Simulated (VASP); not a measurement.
Wanted: the native input for a VASP 6.6.1 run.

* Task: G0W0 quasiparticle levels
* Functional: PBE
* Potentials or basis: VASP PAW PBE potentials, release 64 (Si_GW, C_GW)
* Cutoff: 500 eV
* k mesh: 2 × 2 × 2
* Occupations: gaussian, width 0.01 eV
* Spin: no spin polarisation
* Dipole correction: no
* GW scheme: G0W0
* GW iterations: 1
* Cutoff of the response function: 113.3
* Frequency points: 48
* Empty bands: 100
* Further INCAR settings: ALGO = EVGW0; EDIFF = 1e-08; NBANDS = 104

SiC:

```
CELL_PARAMETERS angstrom
0.00000 2.17900 2.17900
2.17900 0.00000 2.17900
2.17900 2.17900 0.00000
ATOMIC_POSITIONS crystal
Si 0.00000 0.00000 0.00000
C 0.25000 0.25000 0.25000
```

These files were run (other wordings do the same):

POSCAR

```
SiC
1.0
    0.0000000000      2.1790000000      2.1790000000
    2.1790000000      0.0000000000      2.1790000000
    2.1790000000      2.1790000000      0.0000000000
Si C
1 1
Direct
    0.0000000000      0.0000000000      0.0000000000
    0.2500000000      0.2500000000      0.2500000000
```

INCAR.step1

```
ALGO = Normal ; EDIFF = 1E-8
ENCUT = 500 ; GGA = PE
ISMEAR = 0 ; LASPH = T
LCHARG = F ; LREAL = F
LWAVE = T ; NELM = 60
PREC = Accurate ; SIGMA = 0.01
```

INCAR.step2

```
ALGO = Exact ; EDIFF = 1E-8
ENCUT = 500 ; GGA = PE
ISMEAR = 0 ; ISTART = 1
LASPH = T ; LCHARG = F
LOPTICS = T ; LREAL = F
LWAVE = T ; NBANDS = 104
NELM = 1 ; PREC = Accurate
SIGMA = 0.01
```

INCAR.step3

```
ALGO = EVGW0 ; EDIFF = 1E-8
ENCUT = 500 ; ENCUTGW = 113.3
GGA = PE ; ISMEAR = 0
ISTART = 1 ; LASPH = T
LCHARG = F ; LREAL = F
LWAVE = F ; NBANDS = 104
NBANDSGW = 12 ; NELMGW = 1
NOMEGA = 48 ; PREC = Accurate
PRECFOCK = Fast ; SIGMA = 0.01
```

KPOINTS

```
k-points
0
Gamma
  2 2 2
```

Potentials or basis: VASP PAW PBE potentials, release 64 (Si_GW, C_GW).

Command:

```sh
$ cat potpaw_PBE.64/Si_GW/POTCAR potpaw_PBE.64/C_GW/POTCAR > POTCAR
$ cp INCAR.step1 INCAR
$ mpirun -np 1 vasp_std > vasp.out
$ cp INCAR.step2 INCAR
$ mpirun -np 1 vasp_std > vasp.out
$ cp INCAR.step3 INCAR
$ mpirun -np 1 vasp_std > vasp.out
```

It gave:

```json
{
  "Band gap on the k mesh, mean-field level": "0.94 eV, indirect (least direct gap 4.30 eV)",
  "Quasiparticle gap": "1.37 eV",
  "Least direct quasiparticle gap": "4.97 eV"
}
```

Caveat: the k points lie up to 1.25 Å⁻¹ apart; screening cutoff and mesh are small and nothing is extrapolated, so the quasiparticle values aren't converged.

Run time: 16 s on 1 thread of Intel Xeon 8259CL, on a shared host, peak memory 0.17 GiB.

Follow-up:

There is a warning in the output of the VASP run above:

```
Automatic setting of frequency mesh for GW failed. Frequency mesh
properly not suitable for determining QP energies. Consider
increasing number of kpoints.
```

The frequency grid, with NOMEGA = 48 and OMEGAMAX left to VASP, is too coarse for a Kohn–Sham gap of 0.94 eV. The warning speaks of k-points, but it appears when OMEGAMAX/NOMEGA is more than about half the Kohn–Sham gap, and a denser frequency grid ends it on the same k mesh.

The run was repeated with these lines in the INCAR, and nothing else changed:

```
NOMEGA = 96
OMEGAMAX = 30
```

The warning no longer appears. A third run, with NOMEGA = 192, tests whether that is enough.

|  | first run | second run | third run |
| --- | --- | --- | --- |
| quasiparticle gap (eV) | 1.37 | 1.37 | 1.40 |
| least direct quasiparticle gap (eV) | 4.97 | 4.99 | 5.01 |

Here the coarse grid did little harm: the three values of the gap lie within 0.03 eV, and those of the direct gap within 0.04 eV. That could only be known by checking. The k mesh, the bands and the response cutoff are unchanged, so this says nothing about their convergence.

All runs used VASP 6.6.1, the later ones in a build with local bug fixes that don't change this comparison. The second took 10 s on one core of an Intel Xeon Platinum 8375C, on a shared host.
